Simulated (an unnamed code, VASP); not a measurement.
# PtSeS: VASP beside the unnamed code, part 3 of 3

One calculation is typed for both programs; each brings its own data sets. How far apart do they land? The cell is taken from a series of runs on this material, whose earlier steps may have relaxed, scaled, displaced or heated it; both programs get it as it stands.

VASP 6.6.1 and the unnamed code.

So far: Set-up; the unnamed code: zone-centre phonons, PBEsol, pair 1; VASP: zone-centre phonons, PBEsol, pair 1; Side by side.

## 5. VASP: zone-centre phonons, PBEsol, pair 2

Level of this step: PBEsol; plane waves and PAW (Pt, S, Se) (VASP).

Second derivatives magnify differences that forces hide, and they need a tight electronic threshold.

File INCAR:

```
SYSTEM = PtSeS
PREC = Accurate
ENCUT = 500
EDIFF = 1E-08
NELM = 120
ISMEAR = 0
SIGMA = 0.01
LREAL = .FALSE.
ALGO = Normal
GGA = PS
NBANDS = 17
LASPH = .TRUE.
LORBIT = 11
LWAVE = .FALSE.
LCHARG = .FALSE.
ISIF = 2
LDIPOL = .TRUE.
IDIPOL = 3
DIPOL = 0.5 0.5 0.332
LVHAR = .TRUE.
IBRION = 8
GGA_COMPAT = .FALSE.
EFERMI = MIDGAP
NELMDL = -8
KPAR = 2
```

File POSCAR:

```
PtSeS
1.0
    3.6883012940      0.0000000000      0.0000000000
   -1.8441506470      3.1315319779      0.0000000000
    0.0000000000      0.0000000000     30.0000000000
Pt S Se
1 1 1
Direct
    0.0002016989      0.0004033979      0.3336558057
    0.3352676809      0.6705353619      0.3727656308
    0.6645306201      0.3290612402      0.2902452303
```

File KPOINTS:

```
Automatic mesh
0
Gamma
9 9 1
0 0 0
```

The projector-augmented-wave data sets are Pt, S and Se (PBE family, release 64).

On the command line:

```
> mpirun -np 2 vasp_std
```

Numbers of over 12 decimals in the logs are rounded to 6 here.

Output:

```text
[banner, memory and clock lines left out]
running    2 mpi-ranks, on    1 nodes
[...]
[... a notice as in an earlier step ...]

 LDA part: xc-table for (Slater+PW92), standard interpolation
 POSCAR, INCAR and KPOINTS ok, starting setup
[...]
entering main loop
       N       E                     dE             d eps       ncg     rms          rms(c)
DAV:   1     0.175323327232E+03    0.17532E+03   -0.67640E+03   850   0.878E+02
DAV:   2     0.263923182034E+01   -0.17268E+03   -0.16353E+03  1455   0.161E+02
DAV:   3    -0.170688233280E+02   -0.19708E+02   -0.19418E+02  1062   0.694E+01
DAV:   4    -0.174591051146E+02   -0.39028E+00   -0.38943E+00  1165   0.113E+01
[...]
DAV:  30    -0.162953539542E+02   -0.27620E-07    0.28584E-10   848   0.382E-05    0.505E-06
DAV:  31    -0.162953539665E+02   -0.12383E-07    0.36729E-10   901   0.209E-05    0.301E-06
DAV:  32    -0.162953539713E+02   -0.47573E-08    0.42053E-10   834   0.137E-05
   1 F= -.16295354E+02 E0= -.16295354E+02  d E =0.000000E+00
[...]
RMM:  11    -0.742829059113E-01    0.12059E-07   -0.42249E-08  1519   0.558E-05    0.557E-06
RMM:  12    -0.742829255524E-01   -0.19641E-07   -0.54356E-08  1618   0.176E-05    0.305E-06
RMM:  13    -0.742829352044E-01   -0.96520E-08    0.38836E-09  1545   0.133E-05    0.802E-07
 first order change of Fermi-energy  -0.35112E+00
 force on displaced ion       3 direction 2 :   0.000  -9.514  -0.072
 Linear response progress:
  Degree of freedom:   9/  9
       N       E                     dE             d eps       ncg     rms          rms(c)
RMM:   1    -0.117265579669E+00   -0.11727E+00    0.48443E-02  2272   0.153E+00
RMM:   2    -0.112200732210E+00    0.50648E-02   -0.44603E-03  1511   0.380E-01    0.246E-01
RMM:   3    -0.110320027389E+00    0.18807E-02   -0.12905E-02  1562   0.421E-01    0.219E-01
RMM:   4    -0.108592379811E+00    0.17276E-02   -0.14208E-03  1498   0.170E-01    0.947E-02
[...]
RMM:  24    -0.108950692443E+00   -0.27966E-07   -0.17688E-08  1516   0.146E-05    0.291E-07
RMM:  25    -0.108950708267E+00   -0.15824E-07   -0.16285E-08  1530   0.144E-05    0.151E-07
RMM:  26    -0.108950709230E+00   -0.96248E-09   -0.20379E-08  1498   0.143E-05    0.723E-08
 first order change of Fermi-energy  -0.22924E+00
 force on displaced ion       3 direction 3 :   0.000  -0.084 -10.897
 Linear response finished
```

OUTCAR, selected parts (step 5):

```text
  Total       -1.1780663     -0.3420432     -0.0260655      0.0000000     -0.0001353      0.0000000
  in kB       -5.4472313     -1.5815649     -0.1205236      0.0000000     -0.0006256      0.0000000
  external PRESSURE =      -2.3831066 kB  Pullay stress =       0.0000000 kB

 POSITION                                       TOTAL-FORCE (eV/Angst)
 -----------------------------------------------------------------------------------
     -0.00000      0.00126     10.00967        -0.000000      0.000685      0.022343
     -0.00000      2.09980     11.18297         0.000000     -0.000481     -0.013816
      1.84415      1.03047      8.70736         0.000000     -0.000204     -0.008527
 -----------------------------------------------------------------------------------
    total drift:                                0.000000     -0.000082      0.000056

[... 2 further parts left out ...]
```

## 6. The unnamed code: zone-centre phonons, PBEsol, pair 2

The same cell, functional and mesh now go to the unnamed code, which takes its cutoff from its data sets.

The cell is taken from a series of runs on this material, whose earlier steps may have relaxed, scaled, displaced or heated it; both programs get it as it stands.

File input.yaml:

```yaml
crystal:
  lattice:
    - [3.688301294, 0.0, 0.0]
    - [-1.844150647, 3.1315319779, 0.0]
    - [0.0, 0.0, 30.0]
  atoms:
    - { symbol: Pt, position: [0.0002016989, 0.0004033979, 0.3336558057] }
    - { symbol: S, position: [0.3352676809, 0.6705353619, 0.3727656308] }
    - { symbol: Se, position: [0.6645306201, 0.3290612402, 0.2902452303] }
  periodic: [true, true, false]
kpoints:
  mp_grid: { grid: [9, 9, 1] }
hamiltonian:
  xc: pbesol
  pseudopotentials: { kind: paw, paw: { folder: soft_1 }, xc_functional: pbe }
scf:
  occupations: { method: fixed }
output:
  eigenvalues: true
phonons:
  method: dfpt
```

On the command line:

```
> dft run input.yaml --threads 4 --pin off --max-ram 16384MiB --backend cpu --events-out ev --progress --plain --runs-dir out
```

Output:

```text
zone centre: on kpoints.mp_grid the ground state, and the responses unless they are solved on pairs of k-points, stand on 25 of the mesh's 81 k-points, reduced under 2 symmetry operations, with k and −k counted as one. Each operation leaves every solved displacement unchanged or reverses it
[...]
Crystal: 3 atoms, lattice volume = 346.501 Å³
[...]
k-point 2: bands = [... 16 lower, -8.0994, -6.4582, -6.4401, -6.0105, -4.4898, -3.3346, -0.1847, 0.0415]
  k-point 24: bands = [... 16 lower, -8.3522, -7.6047, -7.3017, -6.2125, -4.2910, -3.7721, 0.4429, 1.0054]
[...]
ASR residual: 4.001e-4 → 0.000e0 eV/Å²; symmetrization residual: 8.619e-6 eV/Å²
  ASR residual per site (eV/Å²): 4.00e-4 8.19e-5 1.20e-4
  Γ frequencies (cm⁻¹): 0.00 0.00 0.00 205.91 208.51 223.05 284.76 292.01 316.17
[...]
[key lines of the parts left out:]
SCF converged after 13 iterations
Free energy (F): -18695.589263 eV
Fermi energy:    -5.957348 eV
```

The job ended after 76 s (4 threads of Arm Neoverse V2, shared host; peak memory 1.2 GiB).

## 7. Differences

What differs besides the data sets and the points named for the pairs above, as far as they apply: the data sets hold 40 valence electrons in the unnamed code (on its PAW soft_1 files) and 22 in VASP. Total energies have different zeros and are not compared.

Both answers:

| quantity | unnamed code | VASP | difference |
| --- | --- | --- | --- |
| optical mode 1 (cm⁻¹) | 205.9 | 206.6 | -0.32 % |
| optical mode 2 (cm⁻¹) | 208.5 | 209.2 | -0.32 % |
| optical mode 3 (cm⁻¹) | 223.1 | 223.9 | -0.38 % |
| optical mode 4 (cm⁻¹) | 284.8 | 284.7 | +0.02 % |
| optical mode 5 (cm⁻¹) | 292.0 | 292.0 | +0.00 % |
| optical mode 6 (cm⁻¹) | 316.2 | 317.5 | -0.43 % |

Modes are paired by rising frequency, not by their patterns, so a pair may set unlike modes beside each other; they are those without the splitting of longitudinal modes. Where the cell holds vacuum, a pressure given here is an average over it and none of the material.

## 8. VASP: zone-centre phonons, PBEsol, pair 3

Second derivatives magnify differences that forces hide, and they need a tight electronic threshold.

INCAR is that of step 5.

File POSCAR:

```
PtSeS
1.0
    3.6159816608      0.0000000000      0.0000000000
   -1.8079908304      3.1941626174      0.0000000000
    0.0000000000      0.0000000000     30.0000000000
Pt S Se
1 1 1
Direct
    0.9997922033      0.9995844066      0.3336557775
    0.3314532951      0.6629065902      0.3727656039
    0.6687545016      0.3375090033      0.2902452853
```

KPOINTS is that of step 5.

On the command line:

```
> mpirun -np 2 vasp_std
```

Output:

```text
[... set-up lines as in an earlier step ...]
 entering main loop
       N       E                     dE             d eps       ncg     rms          rms(c)
DAV:   1     0.174761037421E+03    0.17476E+03   -0.66970E+03   850   0.877E+02
DAV:   2     0.228214163854E+01   -0.17248E+03   -0.16407E+03  1466   0.158E+02
DAV:   3    -0.171413878936E+02   -0.19424E+02   -0.19326E+02  1086   0.698E+01
DAV:   4    -0.174604164785E+02   -0.31903E+00   -0.31852E+00  1157   0.108E+01
[...]
DAV:  30    -0.162953578901E+02   -0.27890E-07    0.26394E-10   855   0.384E-05    0.511E-06
DAV:  31    -0.162953579030E+02   -0.12971E-07    0.36891E-10   892   0.215E-05    0.327E-06
DAV:  32    -0.162953579078E+02   -0.47341E-08    0.41200E-10   837   0.136E-05
   1 F= -.16295358E+02 E0= -.16295358E+02  d E =0.000000E+00
 Linear response reoptimize wavefunctions to high precision
DAV:   1    -0.162953579102E+02   -0.24766E-08    0.40631E-10   859   0.900E-06
DAV:   2    -0.162953579103E+02   -0.72760E-11    0.41126E-10  1001   0.208E-06
 Linear response DOF=           9
 Linear response progress:
[...]
RMM:   9    -0.747113338957E-01    0.45285E-07   -0.11086E-08  1554   0.145E-04    0.424E-05
RMM:  10    -0.747112812036E-01    0.52692E-07   -0.14081E-08  1546   0.639E-05    0.203E-05
RMM:  11    -0.747112880993E-01   -0.68957E-08   -0.21840E-08  1542   0.471E-05    0.527E-06
 first order change of Fermi-energy   0.65588E+00
 force on displaced ion       3 direction 2 :   0.000  -9.279   0.070
 Linear response progress:
  Degree of freedom:   9/  9
       N       E                     dE             d eps       ncg     rms          rms(c)
RMM:   1    -0.117375616840E+00   -0.11738E+00    0.47340E-02  2273   0.153E+00
RMM:   2    -0.112201158435E+00    0.51745E-02   -0.45071E-03  1518   0.382E-01    0.246E-01
RMM:   3    -0.110320951600E+00    0.18802E-02   -0.12915E-02  1564   0.421E-01    0.219E-01
RMM:   4    -0.108593330283E+00    0.17276E-02   -0.14252E-03  1498   0.170E-01    0.947E-02
[...]
RMM:  24    -0.108951432403E+00   -0.29548E-07   -0.11843E-08  1528   0.141E-05    0.276E-07
RMM:  25    -0.108951447639E+00   -0.15236E-07   -0.10572E-08  1506   0.139E-05    0.186E-07
RMM:  26    -0.108951450690E+00   -0.30513E-08   -0.11262E-08  1517   0.138E-05    0.753E-08
 first order change of Fermi-energy  -0.22189E+00
 force on displaced ion       3 direction 3 :   0.000   0.074 -10.901
 Linear response finished
```

Parts of OUTCAR (step 8):

```text
  Total       -0.3421360     -1.1778756     -0.0260907      0.0000000      0.0001739      0.0000000
  in kB       -1.5819941     -5.4463494     -0.1206403      0.0000000      0.0008043      0.0000000
  external PRESSURE =      -2.3829946 kB  Pullay stress =       0.0000000 kB

 POSITION                                       TOTAL-FORCE (eV/Angst)
 -----------------------------------------------------------------------------------
      1.80799      3.19284     10.00967        -0.000000     -0.000622      0.022371
     -0.00000      2.11743     11.18297         0.000000      0.000361     -0.013826
      1.80799      1.07806      8.70736         0.000000      0.000261     -0.008545
 -----------------------------------------------------------------------------------
    total drift:                               -0.000000      0.000089      0.000026

[... 1 part as in an earlier step ...]

[... 1 further part left out ...]
```

## 9. The unnamed code: zone-centre phonons, PBEsol, pair 3

The same cell, functional and mesh now go to the unnamed code, which takes its cutoff from its data sets.

The cell is taken from a series of runs on this material, whose earlier steps may have relaxed, scaled, displaced or heated it; both programs get it as it stands.

input.yaml, the sections that differ from step 6:

```yaml
crystal:
  lattice:
    - [3.6159816608, 0.0, 0.0]
    - [-1.8079908304, 3.1941626174, 0.0]
    - [0.0, 0.0, 30.0]
  atoms:
    - { symbol: Pt, position: [-0.0002077967, -0.0004155934, 0.3336557775] }
    - { symbol: S, position: [0.3314532951, 0.6629065902, 0.3727656039] }
    - { symbol: Se, position: [0.6687545016, 0.3375090033, 0.2902452853] }
  periodic: [true, true, false]
# kpoints, hamiltonian, scf, output, phonons: as in step 6
```

On the command line:

```
> dft run input.yaml --threads 4 --pin off --max-ram 16384MiB --backend cpu --events-out ev --progress --plain --runs-dir out
```

Output:

```text
[...]
Crystal: 3 atoms, lattice volume = 346.501 Å³
Basis set: ecut = 420 eV, 6705 PW (Γ), exchange–correlation on 50×50×432 points (8 copies of the dense FFT grid, shifted against one another)
Bands: 24, of which v1, the nominal top of the filled ones, is band 20 counted from 1 (19 counted from 0)
Symmetry: 2 space group operations
k-points: 25 of 81 (time reversal used)
[...]
k-point 2: bands = [... 16 lower, -8.1719, -6.4867, -6.3238, -6.0909, -4.5217, -3.3039, -0.1997, 0.0979]
  k-point 24: bands = [... 16 lower, -8.2085, -7.6888, -7.3075, -6.1819, -4.3390, -3.6435, 0.2767, 0.9873]
[...]
ASR residual: 2.676e-4 → 0.000e0 eV/Å²; symmetrization residual: 8.910e-6 eV/Å²
  ASR residual per site (eV/Å²): 2.68e-4 1.01e-4 3.53e-5
  Γ frequencies (cm⁻¹): 0.00 0.00 0.00 205.99 208.44 223.04 284.81 291.99 316.15
[...]
[key lines of the parts left out:]
SCF converged after 13 iterations
Free energy (F): -18695.589260 eV
Fermi energy:    -5.946503 eV
```

Elapsed: 75 s, on 4 threads of Arm Neoverse V2, shared host; peak memory 1.2 GiB.

## 10. Comparison

What differs besides the data sets and the points named for the pairs above, as far as they apply: the data sets hold 40 valence electrons in the unnamed code (on its PAW soft_1 files) and 22 in VASP. Total energies have different zeros and are not compared.

Both answers:

| quantity | unnamed code | VASP | difference |
| --- | --- | --- | --- |
| optical mode 1 (cm⁻¹) | 206.0 | 206.6 | -0.31 % |
| optical mode 2 (cm⁻¹) | 208.4 | 209.1 | -0.33 % |
| optical mode 3 (cm⁻¹) | 223.0 | 223.9 | -0.40 % |
| optical mode 4 (cm⁻¹) | 284.8 | 284.7 | +0.03 % |
| optical mode 5 (cm⁻¹) | 292.0 | 292.0 | +0.00 % |
| optical mode 6 (cm⁻¹) | 316.1 | 317.5 | -0.41 % |

Modes are paired by rising frequency, not by their patterns, so a pair may set unlike modes beside each other; they are those without the splitting of longitudinal modes. Where the cell holds vacuum, a pressure given here is an average over it and none of the material.

## 11. Results

```json
{
 "r.m.s. difference of the optical zone-centre modes, each program's sorted by frequency (zone-centre phonons, PBEsol, pair 1)": "0.77 cm⁻¹",
 "r.m.s. difference of the optical zone-centre modes, each program's sorted by frequency (zone-centre phonons, PBEsol, pair 2)": "0.77 cm⁻¹",
 "r.m.s. difference of the optical zone-centre modes, each program's sorted by frequency (zone-centre phonons, PBEsol, pair 3)": "0.76 cm⁻¹"
}
```

What this shows: The r.m.s. difference of the optical zone-centre modes, each program's sorted by frequency is 0.77 cm⁻¹ (zone-centre phonons, PBEsol, pair 1). The data sets hold unlike numbers of valence electrons (40 in the unnamed code and 22 in VASP), so part of the differences may come from the potentials. How closely two codes agree says nothing of how well the functional describes the real material.

## Rerun: the dipole correction in a response run

Step 3, named below, is in an earlier part.

The input of VASP's phonon run in step 3 combines linear response (IBRION = 8) with the dipole correction (LDIPOL). VASP doesn't warn of that, but in this version the combination can spoil the modes that move atoms along the normal.

The rerun leaves the dipole correction out. Changes to INCAR:

```diff
-LDIPOL = .TRUE.
-IDIPOL = 3
-DIPOL = 0.5 0.5 0.332
-LVHAR = .TRUE.
```

VASP rounds the bands to 20 for these ranks. The runs side by side:

| run | LDIPOL |
| --- | --- |
| first run | on |
| rerun | off |
| finite displacements | on |

The modes in cm⁻¹, with imaginary ones negative and each column sorted, so that a row need not be the same vibration throughout:

| no. | first run | rerun | finite displacements | unnamed code, unchanged |
| --- | --- | --- | --- | --- |
| 1 | -2.5 | 0.0 | -0.1 | 0.0 |
| 2 | 0.0 | 0.0 | -0.1 | 0.0 |
| 3 | 0.0 | 0.0 | 0.0 | 0.0 |
| 4 | 208.0 | 208.0 | 208.0 | 207.4 |
| 5 | 208.0 | 208.0 | 208.0 | 207.4 |
| 6 | 224.0 | 224.0 | 223.9 | 223.1 |
| 7 | 288.6 | 288.6 | 288.6 | 288.6 |
| 8 | 288.6 | 288.6 | 288.6 | 288.6 |
| 9 | 317.5 | 316.4 | 316.5 | 316.1 |

Finite displacements (IBRION = 6) are an independent check, and do work with the dipole correction. Row by row, the rerun and that check differ by at most 0.1 cm⁻¹. The first run was on 2 MPI ranks of AMD EPYC 7R43 (Zen 3), shared host. The new runs used another build of VASP 6.6.1, on 8 MPI ranks of AMD EPYC (Zen 3) in a virtual machine, shared host.

Other runs of this study shared this setting, and were rerun too (modes are numbered from the lowest):

| run | quantity | first | rerun |
| --- | --- | --- | --- |
| PBEsol phonon run, first cell vector 3.688 Å (step 5) | mode 1 (cm⁻¹) | -2.5 | 0.0 |
|  | mode 9 (cm⁻¹) | 317.5 | 316.4 |
| PBEsol phonon run, first cell vector 3.616 Å (step 8) | mode 1 (cm⁻¹) | -2.5 | -0.1 |
|  | mode 9 (cm⁻¹) | 317.5 | 316.3 |

Row by row, the first run and the rerun differ by at most 2.5 cm⁻¹. Row by row, the rerun and the unnamed code differ by at most 0.9 cm⁻¹. The other numbers above are still those of the first settings.

[Lines on the potential files, build, host, timing and source positions are cut from VASP's logs without a mark.]

[Logs are printed without paths, hosts, clocks, repeated set-up lines and the standing remarks that a program may print on its own settings, such as how far it seeks lower states.]

[Hosts, paths, dates, database ids (printed as entryN), source tags and the programs' standing remarks are cut or masked in the printed files.]

[VASP runs that did not converge can be left out without a line of their own.]
